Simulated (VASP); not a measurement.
# A single sheet of CoCl2 in VASP, part 2 of 3

Wanted: how a single sheet of CoCl2 relaxes, and what it costs to take an electron out.

VASP 6.6.1; PBEsol, spin-polarised from a ferromagnetic start; plane waves and PAW (Cl, Co).

Still holding for the runs below: The magnetic state follows from one typed start and may not be the lowest.

So far. Step 2 (Surface relaxation): The run ended after 3 ionic steps, 0.015 eV below its first step, once the forces on the free atoms met EDIFFG = -0.03.

### Step 3. Vacuum level and density of states

A static run writes the electrostatic potential without exchange and correlation (LVHAR), which is flat in the vacuum and gives the level to count from. The dipole correction cancels the field that unlike faces would set up across the vacuum.

INCAR reads:

```
SYSTEM = CoCl2
PREC = Normal
ENCUT = 300
EDIFF = 1E-06
NELM = 120
ISMEAR = 0
SIGMA = 0.05
LREAL = .FALSE.
ALGO = Fast
GGA = PS
NBANDS = 26
ISPIN = 2
MAGMOM = 0.6 0.6 2
LMAXMIX = 4
LORBIT = 11
LWAVE = .FALSE.
LCHARG = .TRUE.
IDIPOL = 3
LDIPOL = .TRUE.
DIPOL = 0.5 0.5 0.5
LVHAR = .TRUE.
LVACPOTAV = .TRUE.
LELF = .TRUE.
NEDOS = 1500
```

POSCAR reads:

```
CoCl2
1.0
    3.5400119550      0.0000000000      0.0000000000
   -1.7700059770      3.0657402820      0.0000000000
    0.0000000000      0.0000000000     17.6487453723
Cl Co
2 1
Direct
    0.3333333330      0.6666666670      0.5725170720
    0.6666666670      0.3333333330      0.4274829280
    0.0000000000      0.0000000000      0.5000000000
```

KPOINTS reads:

```
Automatic mesh
0
Gamma
9 9 1
0 0 0
```

KPOINTS_OPT reads:

```
Line mode
14
Line-mode
Reciprocal
  0.00000000   0.00000000   0.00000000 GAMMA
  0.50000000   0.00000000   0.00000000 M

  0.50000000   0.00000000   0.00000000 M
  0.33333333   0.33333333   0.00000000 K

  0.33333333   0.33333333   0.00000000 K
  0.00000000   0.00000000   0.00000000 GAMMA
```

PAW data sets: Cl and Co (PBE family, release 64).

Started as:

```sh
mpirun -np 2 vasp_std
```

Log:

```text
[banner, memory and clock lines left out]
running    2 mpi-ranks, on    1 nodes
 distrk:  each k-point on    2 cores,    1 groups
 distr:  one band on    1 cores,    2 groups

 POSCAR found type information on POSCAR ClCo
 POSCAR found :  2 types and       3 ions
 [... a notice as in an earlier step ...]

 LDA part: xc-table for (Slater+PW92), standard interpolation
 POSCAR, INCAR and KPOINTS ok, starting setup
 FFT: planning ... GRIDC
 FFT: planning ... GRID_SOFT
 FFT: planning ... GRID
 WAVECAR not read
 entering main loop
       N       E                     dE             d eps       ncg     rms          rms(c)
DAV:   1     0.134511273752E+03    0.13451E+03   -0.61188E+03  1256   0.439E+02
DAV:   2     0.254450005405E+01   -0.13197E+03   -0.12464E+03  1524   0.145E+02
DAV:   3    -0.138982565059E+02   -0.16443E+02   -0.16168E+02  1622   0.550E+01
[... 3 lines left out ...]
RMM:   7    -0.128565866099E+02    0.83740E+00   -0.25332E+00  1356   0.107E+01    0.708E+00
RMM:   8    -0.128928240832E+02   -0.36237E-01   -0.29648E-01  1438   0.298E+00    0.362E+00
RMM:   9    -0.130816011001E+02   -0.18878E+00   -0.15085E-01  1570   0.163E+00    0.191E+00
RMM:  10    -0.131885975028E+02   -0.10700E+00   -0.40471E-02  1668   0.131E+00    0.120E+00
RMM:  11    -0.131984797584E+02   -0.98823E-02   -0.95886E-03  1537   0.559E-01    0.930E-01
RMM:  12    -0.131927546863E+02    0.57251E-02   -0.50903E-03  1496   0.430E-01    0.516E-01
RMM:  13    -0.131996040109E+02   -0.68493E-02   -0.43016E-03  1685   0.418E-01    0.156E-01
RMM:  14    -0.132063406825E+02   -0.67367E-02   -0.91107E-04  1634   0.146E-01    0.851E-02
RMM:  15    -0.132096538488E+02   -0.33132E-02   -0.15288E-04  1692   0.761E-02    0.555E-02
RMM:  16    -0.132112285005E+02   -0.15747E-02   -0.36664E-05  1660   0.339E-02    0.326E-02
RMM:  17    -0.132129510493E+02   -0.17225E-02   -0.13454E-05  1724   0.207E-02    0.153E-02
RMM:  18    -0.132138720307E+02   -0.92098E-03   -0.70391E-06  1704   0.158E-02    0.827E-03
RMM:  19    -0.132140465656E+02   -0.17453E-03   -0.29564E-06  1556   0.109E-02    0.650E-03
RMM:  20    -0.132143117574E+02   -0.26519E-03   -0.18982E-06  1530   0.688E-03    0.456E-03
RMM:  21    -0.132145961080E+02   -0.28435E-03   -0.14442E-06  1553   0.510E-03    0.281E-03
RMM:  22    -0.132146391972E+02   -0.43089E-04   -0.32249E-07  1470   0.298E-03    0.141E-03
RMM:  23    -0.132146510138E+02   -0.11817E-04   -0.10808E-07  1446   0.176E-03    0.793E-04
RMM:  24    -0.132146536607E+02   -0.26469E-05   -0.34152E-08  1342   0.106E-03    0.586E-04
RMM:  25    -0.132146541645E+02   -0.50372E-06   -0.93218E-09  1210   0.770E-04
|                                                                             |
|           W    W    AA    RRRRR   N    N  II  N    N   GGGG   !!!           |
|           W    W   A  A   R    R  NN   N  II  NN   N  G    G  !!!           |
|           W    W  A    A  R    R  N N  N  II  N N  N  G       !!!           |
|           W WW W  AAAAAA  RRRRR   N  N N  II  N  N N  G  GGG   !            |
|           WW  WW  A    A  R   R   N   NN  II  N   NN  G    G                |
|           W    W  A    A  R    R  N    N  II  N    N   GGGG   !!!           |
|                                                                             |
|     Did not find any points to average over, which means that no vacuum     |
|     field-free region was found. Please increase the size of  your cell     |
|     in the dimension of the dipole correction to obtain accurate            |
|     workfunction values.                                                    |
|                                                                             |

   1 F= -.13214654E+02 E0= -.13210799E+02  d E =-.771125E-02  mag=     3.0000
 Start KPOINTS_OPT (optional k-point list driver)
k-point batch [1-12\42]
       N       E                     dE             ncg
DAV:   1    -0.529754718891E+03   -0.30291E+04     1312
DAV:   2    -0.200876224435E+04   -0.14790E+04     1628
DAV:   3    -0.218796437091E+04   -0.17920E+03     1494
DAV:   4    -0.219125535733E+04   -0.32910E+01     1492
DAV:   5    -0.219133274897E+04   -0.77392E-01     1644
DAV:   6    -0.219133545664E+04   -0.27077E-02     1620
DAV:   7    -0.219133555651E+04   -0.99869E-04     1804
DAV:   8    -0.219133555752E+04   -0.10114E-05     1218
DAV:   9    -0.219133555758E+04   -0.56228E-07      940
[...]
k-point batch [37-42\42]
       N       E                     dE             ncg
DAV:   1     0.253990678328E+04   -0.62051E+03      640
DAV:   2     0.177849750122E+04   -0.76141E+03      806
DAV:   3     0.167814584367E+04   -0.10035E+03      700
DAV:   4     0.167635798965E+04   -0.17879E+01      732
DAV:   5     0.167631670866E+04   -0.41281E-01      862
DAV:   6     0.167631507370E+04   -0.16350E-02      804
DAV:   7     0.167631502014E+04   -0.53562E-04      894
DAV:   8     0.167631501995E+04   -0.19291E-06      620
```

The job ended after 76 s (2 MPI ranks of Intel Xeon Platinum 8488C (Sapphire Rapids), shared host; peak memory 0.33 GiB; 2.5 min of CPU time).

From OUTCAR (step 3):

```text
The static configuration has the point symmetry D_3d.

 Found     12 irreducible k-points:

   k-points           NKPTS =     12   k-points in BZ     NKDIM =     12   number of bands    NBANDS=     26

   NELECT =      23.0000    total number of electrons

 E-fermi :  -3.0943

 spin component 1
 k-point     1 :       0.0000    0.0000    0.0000
  band No.  band energies     occupation
    ...
      9      -5.4593      1.00000
     10      -5.3168      1.00000
     11      -5.3168      1.00000
     12      -3.4559      1.00000
     13      -3.4559      1.00000
     14       1.1036      0.00000
     15       2.2040      0.00000
     16       2.8191      0.00000
     17       2.8401      0.00000
     18       3.9149      0.00000
    ...

 k-point     2 :       0.1111   -0.0000    0.0000
  band No.  band energies     occupation
    ...
      9      -5.4152      1.00000
     10      -5.0595      1.00000
     11      -5.0412      1.00000
     12      -3.7614      1.00000
     13      -3.5307      1.00000
     14       1.5447      0.00000
     15       2.6449      0.00000
     16       3.0222      0.00000
     17       3.0656      0.00000
     18       3.9862      0.00000
    ...

 k-point     3 :       0.2222   -0.0000    0.0000
  band No.  band energies     occupation
    ...
      9      -5.4434      1.00000
     10      -4.9993      1.00000
     11      -4.9109      1.00000
     12      -4.1363      1.00000
     13      -3.6342      1.00000
     14       2.3984      0.00000
     15       2.9147      0.00000
     16       3.4363      0.00000
     17       3.8013      0.00000
     18       4.3782      0.00000
    ...

 k-point     4 :       0.3333   -0.0000    0.0000
  band No.  band energies     occupation
    ...
      9      -5.6959      1.00000
     10      -5.0539      1.00000
     11      -5.0261      1.00000
     12      -3.9985      1.00000
     13      -3.6264      1.00000
     14       2.1849      0.00000
     15       3.2324      0.00000
     16       4.1884      0.00000
     17       4.4715      0.00000
     18       5.1869      0.00000
    ...

  Total       -1.4512973     -1.4512973     -0.1869313     -0.0000000      0.0000000     -0.0000000
  in kB      -12.1398424    -12.1398424     -1.5636472     -0.0000000      0.0000000     -0.0000000
  external PRESSURE =      -8.6144440 kB  Pullay stress =       0.0000000 kB

 POSITION                                       TOTAL-FORCE (eV/Angst)
 -----------------------------------------------------------------------------------
     -0.00000      2.04383     10.10421         0.000000     -0.000000      0.001034
      1.77001      1.02191      7.54454        -0.000000      0.000000     -0.001034
      0.00000      0.00000      8.82437         0.000000      0.000000      0.000000
 -----------------------------------------------------------------------------------
    total drift:                                0.000000     -0.000000     -0.000000

  FREE ENERGIE OF THE ION-ELECTRON SYSTEM (eV)
  ---------------------------------------------------
  free  energy   TOTEN  =       -13.2146541645 eV

  energy  without entropy=      -13.2069429152  energy(sigma->0) =      -13.21079854

 vacuum level on the upper side and lower side of the slab         2.983         2.983

 total charge
# of ion       s       p       d       tot
------------------------------------------
    1        1.591   3.483   0.000   5.075
    2        1.591   3.483   0.000   5.075
    3        0.307   0.344   7.114   7.765
--------------------------------------------------
tot          3.490   7.311   7.114  17.914

[... 8 parts as in an earlier step ...]

[... 10 further parts left out ...]
```

With spin, VASP writes an ELF for each channel.

This step gave:

* electronic cycles: 25
* Fermi energy: -3.094 eV
* moment of the cell, from the last line of the log: 3 μB
* DOS at the Fermi level: 6.598 states/eV/cell
* vacuum levels: 2.983, 2.983 eV
* work functions of the upper and lower face: 6.077, 6.077 eV

Spin up. Electronic bands along the path, in eV, zero at the Fermi level; v1 is the highest filled band, c1 the lowest empty one:

```
          point     v4     v3     v2     v1    c1    c2    c3    c4
              Γ  -2.22  -2.22  -0.36  -0.36  4.20  5.30  5.91  5.93
0.46 of the way  -1.91  -1.82  -1.05  -0.54  5.54  6.00  6.57  6.95
              M  -2.11  -2.05  -0.68  -0.48  4.88  6.29  7.99  8.36
0.54 of the way  -1.98  -1.82  -0.80  -0.74  5.56  7.34  8.34  8.58
              K  -1.81  -1.81  -0.88  -0.88  6.00  8.27  8.27  8.97
0.54 of the way  -1.98  -1.71  -0.92  -0.80  5.85  6.50  6.55  7.43
              Γ  -2.22  -2.22  -0.36  -0.36  4.20  5.30  5.91  5.93
```

Of the projections kept (Cl, Co), the largest for each band there; the rest of the weight can lie on other orbitals:

```
point       v4       v3       v2       v1       c1       c2       c3       c4
    Γ  Cl 0.96  Cl 0.96  Co 0.52  Co 0.52  Cl 0.50  Co 0.55  Co 0.53  Cl 0.52
    M  Co 0.99  Co 0.96  Co 0.57  Co 0.53  Co 0.76  Co 0.57  Co 0.85  Co 0.86
    K  Co 0.91  Co 0.91  Co 0.59  Co 0.59  Co 0.65  Co 0.59  Co 0.59  Cl 0.58
    Γ  Cl 0.96  Cl 0.96  Co 0.52  Co 0.52  Cl 0.50  Co 0.55  Co 0.53  Cl 0.52
```

The density of states has structure finer than the step of the table below, so its rows give means over 0.5 eV, whole bins alone (the curve runs from -12.0 to 7.99 eV). Peaks (eV: height): total up -5.08: 7.70, -1.95: 6.76, -0.91: 5.13, -0.72: 5.35; total down -3.53: 5.65, -0.35: 5.47, -0.03: 7.09, 1.46: 7.55; Cl s up 4.65: 0.117, 5.33: 0.124, 6.33: 0.121, 6.78: 0.165; Cl s down 5.86: 0.118, 6.29: 0.103, 6.59: 0.164, 6.97: 0.153; Cl p up -5.08: 3.45, -4.17: 1.88, -0.91: 1.66, -0.72: 1.98.

The density of states by energy, zero at the Fermi level; means over each step; 7 of 12 lines; values in states/eV/cell:

| energy (eV) | total up | total down | Cl s up | Cl s down | Cl p up | Cl p down | Co s up |
| --- | --- | --- | --- | --- | --- | --- | --- |
| -6.5 | 0 | 0 | 0 | 0 | 0 | 0 | 0 |
| -6.0 | 0.456 | 0.0329 | 0.00409 | 2.6e-4 | 0.192 | 0.0143 | 0.0539 |
| -5.5 | 1.17 | 0.893 | 0.0248 | 0.00946 | 0.498 | 0.395 | 0.122 |
| -5.0 | 2.39 | 1.85 | 0.0246 | 0.0447 | 1.03 | 0.876 | 0.0374 |
| -4.5 | 2.29 | 1.20 | 0.00231 | 0.00627 | 0.809 | 0.594 | 0.0178 |
| -4.0 | 2.32 | 0.537 | 0.0157 | 6.4e-4 | 0.927 | 0.274 | 0.0113 |
| -3.5 | 1.21 | 3.31 | 0.00469 | 0.00291 | 0.606 | 1.76 | 0.00594 |
| -3.0 | 1.63 | 2.17 | 0.00684 | 0.00794 | 0.619 | 1.23 | 0.00470 |
| -2.5 | 2.48 | 1.14 | 0.00732 | 0.00359 | 0.642 | 0.698 | 0.0109 |
| -2.0 | 3.45 | 0.884 | 0.00211 | 6.4e-4 | 0.451 | 0.597 | 0.0155 |
| -1.5 | 0.585 | 0 | 2.2e-4 | 0 | 0.102 | 0 | 3.6e-4 |
| -1.0 | 1.83 | 0 | 0.0155 | 0 | 0.606 | 0 | 3.3e-4 |
| -0.5 | 2.17 | 1.81 | 0.00799 | 0.00403 | 0.834 | 0.0662 | 2.2e-4 |
| 0.0 | 5.1e-4 | 4.07 | 0 | 0.00111 | 2.3e-4 | 0.171 | 0 |
| 0.5 | 0 | 0.134 | 0 | 4.4e-5 | 0 | 0.00900 | 0 |
| 1.0 | 0 | 0.641 | 0 | 0.00669 | 0 | 0.0813 | 0 |
| 1.5 | 0 | 3.35 | 0 | 0.0284 | 0 | 0.548 | 0 |
| 2.0 | 0 | 1.5e-4 | 0 | 0 | 0 | 3.0e-5 | 0 |
| 2.5 | 0 | 0 | 0 | 0 | 0 | 0 | 0 |
| 3.0 | 0 | 0 | 0 | 0 | 0 | 0 | 0 |
| 3.5 | 0 | 0 | 0 | 0 | 0 | 0 | 0 |
| 4.0 | 0.0208 | 0 | 0.00336 | 0 | 7.5e-4 | 0 | 0.00385 |
| 4.5 | 0.149 | 0.0245 | 0.0213 | 0.00376 | 0.0114 | 6.6e-4 | 0.0267 |
| 5.0 | 0.319 | 0.149 | 0.00720 | 0.0199 | 0.0328 | 0.00909 | 0.101 |
| 5.5 | 0.923 | 0.507 | 0.0479 | 0.0246 | 0.116 | 0.0446 | 0.235 |
| 6.0 | 1.38 | 1.05 | 0.0302 | 0.0378 | 0.151 | 0.0862 | 0.252 |
| 6.5 | 1.05 | 1.95 | 0.0480 | 0.0620 | 0.0483 | 0.183 | 0.0265 |
| 7.0 | 1.38 | 1.23 | 0.0352 | 0.0407 | 0.0561 | 0.0641 | 0.0220 |
| 7.5 | 1.22 | 1.17 | 0.0287 | 0.0208 | 0.0608 | 0.0497 | 0.00748 |

Zero at the Fermi level. Planar average of the electrostatic potential against height:

```csv
height (Å),planar average of the electrostatic potential (eV)
0,6.08
1,6.08
2,6.08
3,6.08
4,6.08
5,6.07
6,5.86
7,-1.39
8,-6.56
9,-8.66
10,-10.1
11,4.07
12,6.01
13,6.08
14,6.08
15,6.08
16,6.08
17,6.08
```

Density of states in the PAW spheres, an atom over height of the layer and energy from the Fermi level.

Values in states/eV, 22 rows by 3 columns, each cell a mean:
```
0.01 0.39 0.01
0.09 3.96 0.09
0.23 2.65 0.23
0.69 1.96 0.69
0.08 0.25 0.08
0.08 0.67 0.08
0.46 2.96 0.46
0.72 1.43 0.72
0.64 1.61 0.64
1.04 0.80 1.04
1.23 0.91 1.23
0.61 0.72 0.61
0.68 1.11 0.68
0.86 1.10 0.86
0.95 0.77 0.95
0.47 0.37 0.47
0.24 0.20 0.24
0.03 0.03 0.03
0.00 0.00 0.00
0.00 0.00 0.00
0.00 0.00 0.00
0.00 0.00 0.00
```
Columns: height of the layer (Å) from 7.5 to 10.1; rows upwards: energy from the Fermi level (eV) from -7.9 to 0.5.

Spin down. The electronic bands at the labelled points (eV, zero at the Fermi level; # counts the bands kept):

| point | #5 | #6 | #7 | #8 | #9 | #10 | #11 | #12 |
| --- | --- | --- | --- | --- | --- | --- | --- | --- |
| Γ | -1.98 | -1.98 | -0.54 | -0.54 | 0.09 | 1.62 | 1.62 | 4.50 |
| 0.46 of the way | -2.60 | -2.09 | -0.46 | -0.16 | 0.22 | 1.20 | 1.47 | 5.91 |
| M | -3.12 | -2.98 | -0.50 | -0.05 | 0.06 | 1.47 | 1.54 | 5.40 |
| 0.54 of the way | -3.03 | -2.98 | -0.24 | -0.02 | 0.01 | 1.27 | 1.46 | 6.08 |
| K | -3.01 | -3.01 | -0.14 | 0.00 | 0.00 | 1.30 | 1.30 | 6.55 |
| 0.54 of the way | -2.84 | -2.14 | -0.31 | -0.17 | 0.20 | 1.28 | 1.29 | 6.28 |
| Γ | -1.98 | -1.98 | -0.54 | -0.54 | 0.09 | 1.62 | 1.62 | 4.50 |

Of the projections kept (Cl, Co), the largest for each band there; the rest of the weight can lie on other orbitals:

```csv
point,#5,#6,#7,#8,#9,#10,#11,#12
Γ,Cl 0.96,Cl 0.96,Co 1.00,Co 1.00,Co 0.95,Co 0.74,Co 0.74,Cl 0.52
M,Cl 0.72,Cl 0.94,Co 0.95,Co 0.99,Co 0.99,Co 0.77,Co 0.82,Co 0.77
K,Cl 0.76,Cl 0.76,Co 1.00,Co 0.95,Co 0.95,Co 0.84,Co 0.84,Co 0.66
Γ,Cl 0.96,Cl 0.96,Co 1.00,Co 1.00,Co 0.95,Co 0.74,Co 0.74,Cl 0.52
```

Spin density in the ca plane at fractional y = 0.000, with atoms of Co within 0.2 Å of it.

Ten even steps from '0' (0.0 e/Å³) to '9' (3.0 e/Å³), each cell a mean:
```
00000000000000000000157300000000000000000000
00000000000000000000001000000000000000000000
00000000000000000000000000000000000000000000
00000000000000000000000000000000000000000000
00000000000000000000000000000000000000000000
00000000000000000000000000000000000000000000
00000000000000000000023100000000000000000000
00000000000000000000279400000000000000000000
```
Columns run along c (17.6 Å), rows up along a (3.5 Å). Atoms in or near the plane, at fractional coordinates: Co at (0.50, 0.00).

ELF of up spins in the ca plane at fractional y = 0.000, with atoms of Co within 0.2 Å of it. It is the smooth field of the valence electrons, not physical close to the nuclei.

Ten even steps from '0' (0.00) to '9' (0.78), each cell a mean:
```
00000000000000000011100111000000000000000000
00000000000000001232111123320000000000000000
00000000000000335787411258863111000000000000
00000000000011136999721489985212000000000000
00000000000003136899621379974100000000000000
00000000000000012554211135542210000000000000
00000000000000000111110111100000000000000000
00000000000000000001100011000000000000000000
```
Columns run along c (17.6 Å), rows up along a (3.5 Å). Atoms in or near the plane, at fractional coordinates: Co at (0.50, 0.00).

Electrostatic potential energy in the ca plane at fractional y = 0.000, with atoms of Co within 0.2 Å of it. With pseudopotentials it is smooth inside the atoms' cores, unlike the true potential.

Ten even steps from '0' (-17 eV) to '9' (3 eV), each cell a mean:
```
99999999999999999986100037999999999999999999
99999999999999999987411368999999999999999999
99999999999999999877766777899999999999999999
99999999999999999866788876789999999999999999
99999999999999999876788777799999999999999999
99999999999999999987644578899999999999999999
99999999999999999987200158999999999999999999
99999999999999999985000037999999999999999999
```
Columns run along c (17.6 Å; values clipped at the 3rd and 97th percentile), rows up along a (3.5 Å). Atoms in or near the plane, at fractional coordinates: Co at (0.50, 0.00).

The map of layer states is cut here 0.5 eV above the Fermi level, so it leaves out the states above that.

The vacuum level lies 6.08 eV above the Fermi level at the upper face; both faces agree, as the slab has next to no dipole.

The program found no field-free point at its default tolerance, but its printed level agrees with the flat part of the planar average.

On this mesh the fine structure of the density of states is sampling noise, and high empty states may be cut by the number of bands.

### Step 4. Putting the energies together

This step: slab, PBEsol; plane waves and PAW (VASP 6.6.1).

This step runs nothing: it gathers the runs above.

### A fault in the set-up: LASPH was left off

The input of the density-of-states run in step 3 doesn't set LASPH, which is off by default. Inside the PAW spheres, exchange and correlation then miss part of what the density's non-spherical shape contributes. That usually matters most for d and f shells, such as those of Co, and VASP doesn't warn of it.

The log of the same run has this warning:

```text
 -----------------------------------------------------------------------------
|                                                                             |
|           W    W    AA    RRRRR   N    N  II  N    N   GGGG   !!!           |
|           W    W   A  A   R    R  NN   N  II  NN   N  G    G  !!!           |
|           W    W  A    A  R    R  N N  N  II  N N  N  G       !!!           |
|           W WW W  AAAAAA  RRRRR   N  N N  II  N  N N  G  GGG   !            |
|           WW  WW  A    A  R   R   N   NN  II  N   NN  G    G                |
|           W    W  A    A  R    R  N    N  II  N    N   GGGG   !!!           |
|                                                                             |
|     Did not find any points to average over, which means that no vacuum     |
|     field-free region was found. Please increase the size of  your cell     |
|     in the dimension of the dipole correction to obtain accurate            |
|     workfunction values.                                                    |
|                                                                             |
 -----------------------------------------------------------------------------
```

Levels are measured from the potential in the vacuum, so it has to be flat there. Widening the vacuum shows whether it was wide enough.

The rerun turns LASPH on and has 16 Å more vacuum, with the slab unchanged. Its thresholds are tighter too, and the first input is also run with tightened thresholds, to tell their effect from the setting's. Gentler mixing helps it to converge. Changes to INCAR:

```diff
-EDIFF = 1E-06
+EDIFF = 1E-08
-NELM = 120
+NELM = 500
-ALGO = Fast
+ALGO = Normal
+AMIN = 0.01
+AMIX = 0.1
+BMIX = 1
+AMIX_MAG = 0.4
+BMIX_MAG = 1
+LASPH = .TRUE.
```

Started by `mpirun -np 2 vasp_std`, it ends with:

```text
DAV:  51    -0.132627255296E+02   -0.28624E-07   -0.34895E-11  1140   0.524E-05    0.330E-04
DAV:  52    -0.132627255777E+02   -0.48018E-07   -0.64766E-11  1140   0.421E-05    0.330E-04
DAV:  53    -0.132627255841E+02   -0.64781E-08    0.87991E-12  1208   0.269E-05
```

Before and after:

| run | LASPH | cell height (Å) | moment of the cell (μB) | work function, upper face (eV) | wall time |
| --- | --- | --- | --- | --- | --- |
| first run | off | 17.6 | 3.000 | 6.077 | 76 s |
| tighter thresholds and a steadier solver | off | 17.6 | 3.000 | 6.077 | 1.8 min |
| test | on | 25.6 | 3.000 | 6.123 | 2.2 min |
| rerun | on | 33.6 | 3.000 | 6.121 | 3.1 min |

The last step of the series changes these results by at most 0.001 μB and 0.002 eV, which is about how well the rerun is converged in these settings. The rerun's log still has the warning on the vacuum. The first run was on 2 MPI ranks of Intel Xeon Platinum 8488C (Sapphire Rapids), shared host. The new runs used another build of VASP 6.6.1, on 2 MPI ranks of AMD EPYC (Zen 4) in a virtual machine, shared host.

The work function at the upper face goes from 6.077 to 6.121 eV (+0.7 %). These values supersede the first ones. Other numbers and conclusions above still rest on the first settings, and may be off too.

(Continued in part 3 of 3.)

[Lines on the potential files, build, host, timing and source positions are cut from VASP's logs without a mark.]

[Logs are printed without paths, hosts, clocks, repeated set-up lines and the standing remarks that a program may print on its own settings, such as how far it seeks lower states.]

[Hosts, paths, dates, database ids (printed as entryN), source tags and the programs' standing remarks are cut or masked in the printed files.]

[In band tables of VASP the shares of atoms and orbitals are scaled to a sum of 1 inside the atoms' spheres.]

[Runs that stopped without an error message from VASP are left out.]
